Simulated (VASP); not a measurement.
# Vacuum and the quasiparticle gap of a sheet of MoTe2 monolayer

Wanted: the quasiparticle gap of a sheet of MoTe2 monolayer, and how far the repeats disturb it.

Calculated with VASP 6.6.1; PBE, no spin polarisation; plane waves and PAW (Mo_sv, Te), in the first sound run; inputs show where later runs differ.

Report form: the programs' logs are mostly left out.

## (1) The starting structure

The cell holds 3 atoms: 1 Mo and 2 Te. Cell: a = 3.550 Å, b = 3.550 Å, c = 12.000 Å, α = 90.0°, β = 90.0°, γ = 120.0°. Vacuum lies along c.

Structure file:

```xyz
3
Lattice="3.5500 0.0000 0.0000 -1.7750 3.0744 0.0000 0.0000 0.0000 12.0000" Properties=species:S:1:pos:R:3
Mo    0.0000    2.0496    6.0000
Te    1.7750    1.0248    7.8100
Te    1.7750    1.0248    4.1900
```

## (2) Relaxation

The atoms are relaxed first inside the given cell, which is kept (ISIF = 2), since band edges depend on the positions.

INCAR reads:

```
SYSTEM = Te2Mo
PREC = Accurate
ENCUT = 400
EDIFF = 1E-06
NELM = 100
ISMEAR = 0
SIGMA = 0.05
LREAL = .FALSE.
ALGO = Normal
GGA = PE
NBANDS = 19
LASPH = .TRUE.
LWAVE = .FALSE.
LCHARG = .FALSE.
KPAR = 4
IBRION = 2
NSW = 60
ISIF = 2
EDIFFG = -0.01
```

POSCAR reads:

```
Te2Mo
1.0
    3.5500000000      0.0000000000      0.0000000000
   -1.7750000000      3.0743901834      0.0000000000
    0.0000000000      0.0000000000     12.0000000000
Mo Te
1 2
Direct
    0.3333333333      0.6666666667      0.5000000000
    0.6666666667      0.3333333333      0.6508333334
    0.6666666667      0.3333333333      0.3491666666
```

KPOINTS reads:

```
Automatic mesh
0
Gamma
7 7 1
0 0 0
```

The projector-augmented-wave data sets are Mo_sv and Te (PBE family, release 64).

On the command line:

```sh
> mpirun -np 8 vasp_std
```

Elapsed: 8.6 s, on 8 MPI ranks of Intel Xeon Platinum 8259CL at 2.50GHz (Skylake/Cascade Lake), shared host; peak memory 1.5 GiB; 62 s of CPU time.

The run keeps the 12 symmetry operations of its start, so it cannot find a distortion of lower symmetry.

No atom moved by 0.005 Å in the relaxation.

Numbers from this step:

```yaml
free_energy_toten: -18.02 eV
fermi_energy: 2.622 eV
```

At PBE, with these data sets, the largest force is down to 0.0040 eV/Å.

## (3) Ground state

This step: PBE, no spin polarisation; plane waves and PAW (Mo_sv_GW, Te_GW) (VASP 6.6.1).

The orbitals come from a self-consistent PBE run with a tight EDIFF and a narrow smearing. KPOINTS_OPT adds the bands along a path, which shows whether the mesh holds the band edges.

INCAR reads:

```
SYSTEM = Te2Mo
PREC = Accurate
ENCUT = 370
EDIFF = 1E-08
NELM = 100
ISMEAR = 0
SIGMA = 0.01
LREAL = .FALSE.
ALGO = Normal
GGA = PE
NBANDS = 19
LASPH = .TRUE.
LORBIT = 11
LWAVE = .TRUE.
LCHARG = .FALSE.
KPAR = 8
```

POSCAR reads:

```
Te2Mo
1.0
    3.5500000000      0.0000000000      0.0000000000
   -1.7750000000      3.0743901834      0.0000000000
    0.0000000000      0.0000000000     12.0000000000
Mo Te
1 2
Direct
    0.3333333333      0.6666666667      0.5000000000
    0.6666666667      0.3333333333      0.6508765971
    0.6666666667      0.3333333333      0.3491234029
```

KPOINTS reads:

```
Automatic mesh
0
Gamma
9 9 1
0 0 0
```

KPOINTS_OPT reads:

```
Line mode
12
Line-mode
Reciprocal
  0.00000000   0.00000000   0.00000000 GAMMA
  0.50000000   0.00000000   0.00000000 M

  0.50000000   0.00000000   0.00000000 M
  0.33333333   0.33333333   0.00000000 K

  0.33333333   0.33333333   0.00000000 K
  0.00000000   0.00000000   0.00000000 GAMMA

  0.00000000   0.00000000   0.00000000 GAMMA
  0.00000000   0.00000000   0.50000000 A

  0.00000000   0.00000000   0.50000000 A
  0.50000000   0.00000000   0.50000000 L

  0.50000000   0.00000000   0.50000000 L
  0.33333333   0.33333333   0.50000000 H

  0.33333333   0.33333333   0.50000000 H
  0.00000000   0.00000000   0.50000000 A

  0.50000000   0.00000000   0.50000000 L
  0.50000000   0.00000000   0.00000000 M

  0.33333333   0.33333333   0.00000000 K
  0.33333333   0.33333333   0.50000000 H
```

Potentials, in the order of the species: Mo_sv_GW and Te_GW (PBE family, release 64).

On the command line:

```sh
> mpirun -np 8 vasp_std
```

Run time: 30 s. Hardware: 8 MPI ranks; peak memory 2 GiB; 3.7 min of CPU time.

This step gave:

```yaml
free_energy_toten: -18.82 eV
fermi_energy: 2.651 eV
least_gap_on_mesh_and_path: 1.090 eV
least_direct_gap_on_mesh_and_path: 1.090 eV
```

The highest empty bands on the path are converged less tightly, to about 0.1 eV. Electronic bands along the path, in eV, zero at the valence-band top; v1 is the highest filled band, c1 the lowest empty one:

```
          point     v4     v3     v2     v1    c1    c2    c3    c4
              Γ  -1.63  -0.87  -0.87  -0.47  3.05  3.05  3.33  3.33
0.55 of the way  -1.76  -1.24  -0.92  -0.84  1.45  2.01  2.31  3.51
              M  -2.27  -1.63  -0.74  -0.31  1.40  1.73  3.26  3.64
0.45 of the way  -2.60  -1.92  -1.61  -0.20  1.40  1.94  2.53  3.58
              K  -2.92  -2.90  -1.72   0.00  1.09  1.87  2.51  4.01
0.45 of the way  -2.58  -1.64  -0.91  -0.52  1.24  1.76  2.00  3.43
              Γ  -1.63  -0.87  -0.87  -0.47  3.05  3.05  3.33  3.33
0.55 of the way  -1.63  -0.87  -0.87  -0.47  3.05  3.05  3.33  3.33
              A  -1.63  -0.87  -0.87  -0.46  3.05  3.05  3.33  3.33
0.45 of the way  -1.57  -1.11  -1.05  -0.71  1.58  2.13  2.27  3.44
              L  -2.27  -1.63  -0.73  -0.31  1.40  1.73  3.25  3.64
0.45 of the way  -2.60  -1.92  -1.61  -0.20  1.40  1.94  2.53  3.57
              H  -2.92  -2.90  -1.72   0.00  1.09  1.87  2.51  4.00
0.45 of the way  -2.58  -1.64  -0.91  -0.52  1.25  1.76  1.99  3.41
              A  -1.63  -0.87  -0.87  -0.46  3.05  3.05  3.33  3.33
      jump to L  -2.27  -1.63  -0.73  -0.31  1.40  1.73  3.25  3.64
0.55 of the way  -2.27  -1.63  -0.74  -0.31  1.40  1.73  3.26  3.64
              M  -2.27  -1.63  -0.74  -0.31  1.40  1.73  3.26  3.64
      jump to K  -2.92  -2.90  -1.72   0.00  1.09  1.87  2.51  4.01
0.45 of the way  -2.92  -2.90  -1.72   0.00  1.09  1.87  2.51  4.01
              H  -2.92  -2.90  -1.72   0.00  1.09  1.87  2.51  4.00
```

The cell has a gap of 1.09 eV on mesh and path. Spin-orbit coupling is left out, which can shift or reorder these edges.

(Continued.)

[Lines on the potential files, build, host, timing and source positions are cut from VASP's logs without a mark.]

[Logs are printed without paths, hosts, clocks, repeated set-up lines and the standing remarks that a program may print on its own settings, such as how far it seeks lower states.]

[Hosts, paths, dates, database ids (printed as entryN), source tags and the programs' standing remarks are cut or masked in the printed files.]

[Pressures printed for these runs are not shown converged in the cutoff: they can be off by several GPa and have the wrong sign.]
